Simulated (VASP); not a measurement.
# MgO (P6_3mc) in VASP: settings compared

Aim: see how the results for MgO move with the level of theory and the settings. Levels: PBEsol, LDA. Tasks: single point.

Program: VASP 6.6.1. These are calculated values, not measurements. Logs are shortened: lines on timing, memory, paths and dates and some standing lists are left out, and cuts for length are marked.

**1. The cell of the first run**

It takes space group P6_3mc (No. 186, hexagonal). The conventional cell has a = 3.351 Å, b = 3.351 Å, c = 5.048 Å, α = 90.00°, β = 90.00°, γ = 120.00°. Within 2.6 Å of Mg (site symmetry 3m) lie 4 O at 2.00 to 2.02 Å. Within 2.6 Å of O (site symmetry 3m) lie 4 Mg at 2.00 to 2.02 Å.

**2. Single point, PBEsol (volume scaled by 1.04)**

INCAR reads:

```
SYSTEM = MgO
ALGO = Normal
EDIFF = 1E-6
ENCUT = 520
GGA = PS
ISIF = 2
ISMEAR = -1
LASPH = .True.
LCHARG = .False.
LREAL = .False.
LWAVE = .False.
NBANDS = 16
NELM = 60
PREC = Accurate
SIGMA = 0.05
```

KPOINTS reads:

```
k-points
0
Gamma
  9 9 6
  0 0 0
```

POSCAR reads:

```
MgO
1.0
    3.3513154912      0.0000000000      0.0000000000
   -1.6756577457      2.9023243515      0.0000000000
    0.0000000000      0.0000000000      5.0484534221
Mg O
2 2
Direct
    0.6666666667      0.3333333333      0.5021597400
    0.3333333333      0.6666666667      0.0021597400
    0.6666666667      0.3333333333      0.9024402600
    0.3333333333      0.6666666667      0.4024402600
```

Potentials or basis: VASP PAW PBE potentials, release 64 (Mg, O).

Launch:

```
$ cat potpaw_PBE.64/Mg/POTCAR potpaw_PBE.64/O/POTCAR > POTCAR
$ mpirun -np 1 vasp_std > vasp.out
```

OUTCAR:

```text
SYSTEM = MgO
   EDIFF = 1E-6
   ENCUT = 520
   GGA = PS
   ISIF = 2
   ISMEAR = -1
   LASPH = .True.
   LREAL = .False.
   NELM = 60
   PREC = Accurate

 ion  position               nearest neighbor table
   1  0.667  0.333  0.502-   4 2.00   4 2.00   4 2.00   3 2.02   2 3.18   2 3.18   2 3.18   2 3.18
                             2 3.18   2 3.18
   2  0.333  0.667  0.002-   3 2.00   3 2.00   3 2.00   4 2.02   1 3.18   1 3.18   1 3.18   1 3.18
                             1 3.18   1 3.18
   3  0.667  0.333  0.902-   2 2.00   2 2.00   2 2.00   1 2.02
   4  0.333  0.667  0.402-   1 2.00   1 2.00   1 2.00   2 2.02

  LATTYP: Found a hexagonal cell.
 ALAT       =     3.3513154912
 C/A-ratio  =     1.5064094787

  Lattice vectors:

 A1 = (   3.3513154912,   0.0000000000,   0.0000000000)
 A2 = (  -1.6756577457,   2.9023243515,   0.0000000000)
 A3 = (   0.0000000000,   0.0000000000,   5.0484534221)

Analysis of symmetry for initial positions (statically):
=====================================================================
 Subroutine PRICEL returns:
 Original cell was already a primitive cell.

 Routine SETGRP: Setting up the symmetry group for a
 hexagonal supercell.

 Subroutine GETGRP returns: Found 12 space group operations
 (whereof  6 operations were pure point group operations)
 out of a pool of 24 trial point group operations.

The static configuration has the point symmetry C_3v.
 The point group associated with its full space group is C_6v.

Analysis of symmetry for dynamics (positions and initial velocities):
=====================================================================
 Subroutine PRICEL returns:
 Original cell was already a primitive cell.

 Routine SETGRP: Setting up the symmetry group for a
 hexagonal supercell.

 Subroutine GETGRP returns: Found 12 space group operations
 (whereof  6 operations were pure point group operations)
 out of a pool of 24 trial point group operations.

The dynamic configuration has the point symmetry C_3v.
 The point group associated with its full space group is C_6v.

 Subroutine INISYM returns: Found 12 space group operations
 (whereof  6 operations are pure point group operations),
 and found     1 'primitive' translations

----------------------------------------------------------------------------------------

                                     Primitive cell

  volume of cell :      49.1043

  direct lattice vectors                    reciprocal lattice vectors
     3.351315491  0.000000000  0.000000000     0.298390290  0.172275714  0.000000000
[... 95 lines left out ...]
   NFREE  =      0    steps in history (QN), initial steepest desc. (CG)
   ISIF   =      2    stress and relaxation
   ISYM   =      2    0-nonsym 1-usesym 2-fastsym
   POTIM  = 0.5000    time-step for ionic-motion
   TEBEG  =    0.0;   TEEND  =   0.0 temperature during run
   PSTRESS=    0.0 pullay stress
   NELECT =      16.0000    total number of electrons
   NUPDOWN=      -1.0000    fix difference up-down
   EMIN   =  10.00;   EMAX   =-10.00  energy-range for DOS
   EFERMI =   0.00;   METHOD = LEGACY
   ISMEAR =    -1;   SIGMA  =   0.05  broadening in eV -4-tet -1-fermi 0-gaus
   EFERMI_NEDOS =   21; number of points for ismear=-14 and -15
   IALGO  =     38    algorithm
   IMIX   =      4    mixing-type and parameters
     AMIX     =   0.40;   BMIX     =  1.00
     AMIX_MAG =   1.60;   BMIX_MAG =  1.00
  volume/ion in A,a.u.               =      12.28        82.84
  Fermi-wavevector in a.u.,A,eV,Ry     =   1.126527  2.128827 17.266653  1.269063
  Thomas-Fermi vector in A             =   2.263209
   LORBIT       =      0    0 simple, 1 ext, 2 COOP (PROOUT), +10 PAW based schemes
   GGA     = PS    functional components
   LHFCALC =     F    Hartree Fock is set to
   AEXX    =    0.0000 exact exchange contribution
   IVDW    =     0    specifies the selected vdW correction
   LEPSILON=     F    determine dielectric tensor
   LRPA    =     F    only Hartree local field effects (RPA)
 non-spin polarized calculation
  energy-cutoff  :      520.00
  volume of cell :       49.10
 maximum number of plane-waves:      1350
 NGX is ok and might be reduce to    28
   NGX = 13   NGY = 13   NGZ = 19

 number of electron      16.0000002 magnetization

 Free energy of the ion-electron system (eV)
  ---------------------------------------------------
  ext. energy  EPLUGINS =         0.00000000
  ---------------------------------------------------
  free energy    TOTEN  =       -24.52554268 eV

  energy without entropy =      -24.52554268  energy(sigma->0) =      -24.52554268

 E-fermi :   1.8886     XC(G=0):  -9.8083

 val. band max:        0.8219955231   @ k =   0.0000   0.0000   0.0000
 cond. band min:       3.9585739253   @ k =   0.0000   0.0000   0.0000
 fundamental gap:      3.1365784022
 Fermi energy:         1.8886314907

 k-point     1 :       0.0000    0.0000    0.0000
  band No.  band energies     occupation
      1     -15.2484      2.00000
      2     -14.4823      2.00000
      3      -2.3936      2.00000
      4       0.0508      2.00000
      5       0.0508      2.00000
      6       0.3896      2.00000
[... 433 lines left out ...]
      3      -1.8213      2.00000
      4      -1.3555      2.00000
      5      -1.3555      2.00000
      6      -0.5655      2.00000
[... 8 lines left out ...]
     15      13.8515      0.00000
     16      17.4724      0.00000

 [... further k-points ...]

------------------------ aborting loop because EDIFF is reached ----------------------------------------

  FORCE on cell =-STRESS in cart. coord.  units (eV):
  Direction    XX          YY          ZZ          XY          YZ          ZX
  --------------------------------------------------------------------------------------
  -------------------------------------------------------------------------------------
  Total       -1.4315394     -1.4315394     -1.2002737      0.0000000      0.0000000      0.0000000
  in kB      -46.7083237    -46.7083237    -39.1625776      0.0000000      0.0000000      0.0000000
  external PRESSURE =     -44.1930750 kB  Pullay stress =       0.0000000 kB

 VOLUME and BASIS-vectors are now :
 -----------------------------------------------------------------------------
  energy-cutoff  :      520.00
  volume of cell :       49.10
      direct lattice vectors                 reciprocal lattice vectors
     3.351315491  0.000000000  0.000000000     0.298390290  0.172275714  0.000000000
    -1.675657746  2.902324351  0.000000000     0.000000000  0.344551428  0.000000000
     0.000000000  0.000000000  5.048453422     0.000000000  0.000000000  0.198080465

 POSITION                                       TOTAL-FORCE (eV/Angst)
 -----------------------------------------------------------------------------------
      1.67566      0.96744      2.53513        -0.000000     -0.000000      0.044813
     -0.00000      1.93488      0.01090        -0.000000     -0.000000      0.044813
      1.67566      0.96744      4.55593        -0.000000      0.000000     -0.044813
     -0.00000      1.93488      2.03170         0.000000     -0.000000     -0.044813
 -----------------------------------------------------------------------------------
    total drift:                               -0.000000      0.000000     -0.000476

  FREE ENERGIE OF THE ION-ELECTRON SYSTEM (eV)
  ---------------------------------------------------
  free  energy   TOTEN  =       -24.5255426840 eV

  energy  without entropy=      -24.5255426840  energy(sigma->0) =      -24.52554268
```

OSZICAR:

```text
N       E                     dE             d eps       ncg     rms          rms(c)
DAV:   1     0.602991910940E+02    0.60299E+02   -0.74386E+03  1536   0.879E+02
DAV:   2    -0.241698089386E+02   -0.84469E+02   -0.77791E+02  2080   0.194E+02
DAV:   3    -0.283371121882E+02   -0.41673E+01   -0.41569E+01  1784   0.448E+01
DAV:   4    -0.283549345348E+02   -0.17822E-01   -0.17822E-01  1856   0.343E+00
DAV:   5    -0.283550234062E+02   -0.88871E-04   -0.88871E-04  1760   0.233E-01    0.108E+01
DAV:   6    -0.246400264113E+02    0.37150E+01   -0.10849E+01  1536   0.244E+01    0.393E+00
DAV:   7    -0.245568524775E+02    0.83174E-01   -0.18859E-01  1552   0.344E+00    0.216E+00
DAV:   8    -0.245275787290E+02    0.29274E-01   -0.10065E-01  1672   0.337E+00    0.504E-01
DAV:   9    -0.245251640855E+02    0.24146E-02   -0.35004E-03  1888   0.527E-01    0.169E-01
DAV:  10    -0.245255365907E+02   -0.37251E-03   -0.70837E-04  1592   0.186E-01    0.143E-02
DAV:  11    -0.245255437518E+02   -0.71612E-05   -0.19285E-05  1928   0.292E-02    0.161E-02
DAV:  12    -0.245255427038E+02    0.10480E-05   -0.44909E-06  1584   0.186E-02    0.225E-03
DAV:  13    -0.245255426840E+02    0.19806E-07   -0.13133E-07   848   0.303E-03
   1 F= -.24525543E+02 E0= -.24525543E+02  d E =-.122749E-10
```

Run time: 70 s. Hardware: 1 thread of Intel Xeon 8259CL, shared host; peak memory 0.19 GiB.

What came out:

```yaml
Free_energy: -24.5255 eV
Pressure: -4.4 GPa
Largest_force: 0.045 eV/Å
Band_gap_on_the_k_mesh: 3.14 eV, direct
```

Forces on the atoms (eV/Å):
```
Mg   0.000  0.000  0.045
Mg   0.000  0.000  0.045
O    0.000  0.000 -0.045
O    0.000  0.000 -0.045
```

Stress tensor (GPa, compression positive):
```
-4.67  0.00  0.00
 0.00 -4.67  0.00
 0.00  0.00 -3.92
```

Levels at points of the mesh, in eV from the valence-band top:
| k point | band 5 | band 6 | band 7 | band 8 | band 9 | band 10 | band 11 | band 12 |
| --- | --- | --- | --- | --- | --- | --- | --- | --- |
| (0.00, 0.00, 0.00) | -0.77 | -0.43 | -0.43 | 0.00 | 3.14 | 8.12 | 9.92 | 13.67 |
| (0.00, 0.00, 0.50) | -0.61 | -0.61 | -0.61 | -0.61 | 5.64 | 5.64 | 12.75 | 12.75 |

Caveat: the cell differs from its parent crystal (volume scaled by 1.04); the PAW data sets were made with another functional, which shifts forces and pressure a little. A k mesh can miss the band edges.

**3. Single point, LDA**

This run uses another cell than the first one, of 11.33 Å³/atom, 0.923 times its volume.

INCAR reads:

```
SYSTEM = MgO
  PREC = Accurate
  ENCUT = 600
  EDIFF = 1E-6
  ISMEAR = -1
  SIGMA = 0.05
  LREAL = .False.
  LASPH = .True.
  NELM = 120
  ALGO = Normal
  ISIF = 2
  LWAVE = .False.
  LCHARG = .False.
  GGA = CA
  NBANDS = 24
  GGA_COMPAT = .False.
```

KPOINTS reads:

```
Automatic mesh
0
Gamma
  9 9 6
  0 0 0
```

POSCAR reads:

```
MgO
1.0
    3.2630816822      0.0000000000      0.0000000000
   -1.6315408411      2.8259116314      0.0000000000
    0.0000000000      0.0000000000      4.9155371758
Mg O
2 2
Direct
    0.6666666667      0.3333333333      0.5021597400
    0.3333333333      0.6666666667      0.0021597400
    0.6666666667      0.3333333333      0.9024402600
    0.3333333333      0.6666666667      0.4024402600
```

Potentials or basis: VASP PAW LDA potentials, release 64 (Mg_sv, O).

Launch:

```
$ cat potpaw_LDA.64/Mg_sv/POTCAR potpaw_LDA.64/O/POTCAR > POTCAR
$ mpirun -np 1 vasp_std > vasp.out
```

Wall time 29 s (1 thread of Intel Xeon Platinum 8559C (Emerald Rapids), shared host); peak memory 0.17 GiB.

It converged, with:

* Free energy: -25.9211 eV
* Pressure: 1.1 GPa
* Largest force: 0.008 eV/Å
* Band gap on the k mesh: 3.60 eV, direct

Forces on the atoms (eV/Å):
```
Mg   0.000  0.000 -0.008
Mg   0.000  0.000 -0.008
O    0.000  0.000  0.008
O    0.000  0.000  0.008
```

Stress tensor (GPa, compression positive):
```
1.29 0.00 0.00
0.00 1.29 0.00
0.00 0.00 0.78
```

Levels at points of the mesh, in eV from the valence-band top:
```tsv
k point	band 14	band 15	band 16	band 17	band 18	band 19
(0.00, 0.00, 0.00)	-0.47	-0.47	0.00	3.60	8.64	10.49
(0.00, 0.00, 0.50)	-0.65	-0.65	-0.65	6.13	6.13	13.33
```

Caveat: the cutoff is under 1.25 times the usual one of these potentials, so pressure, stress and relaxed cells hold a basis-set (Pulay) error. As with any semilocal functional, this LDA gap is likely too small.

Checking the settings:

There is a fault in the input of one of the VASP runs behind these results (MgO, LDA, 9×9×6 mesh, Mg_sv). ENCUT = 600 eV leaves little margin over the default cutoff (ENMAX) of the Mg_sv potential. An incomplete basis shows most in the stress, where it acts as a false pressure (Pulay stress), and so also in a relaxed cell. The usual choice for stresses is about 1.3 times the largest ENMAX.

The run was repeated with this line in the INCAR, all else as before:

```
ENCUT = 650
```

|  | first run | second run |
| --- | --- | --- |
| pressure (GPa) | 1.12 | 0.79 |
| gap on the k mesh (eV) | 3.60 | 3.60 |

With the change the pressure falls by 0.33 GPa. As far as this setting goes, the second run's values are the better ones. The other settings and the input cell are as before, and weren't tested.

Both runs used VASP 6.6.1, the later one in a build with local bug fixes that don't change this comparison. The second took 27 s on one core of an Intel Xeon 6975P-C, on a shared host.
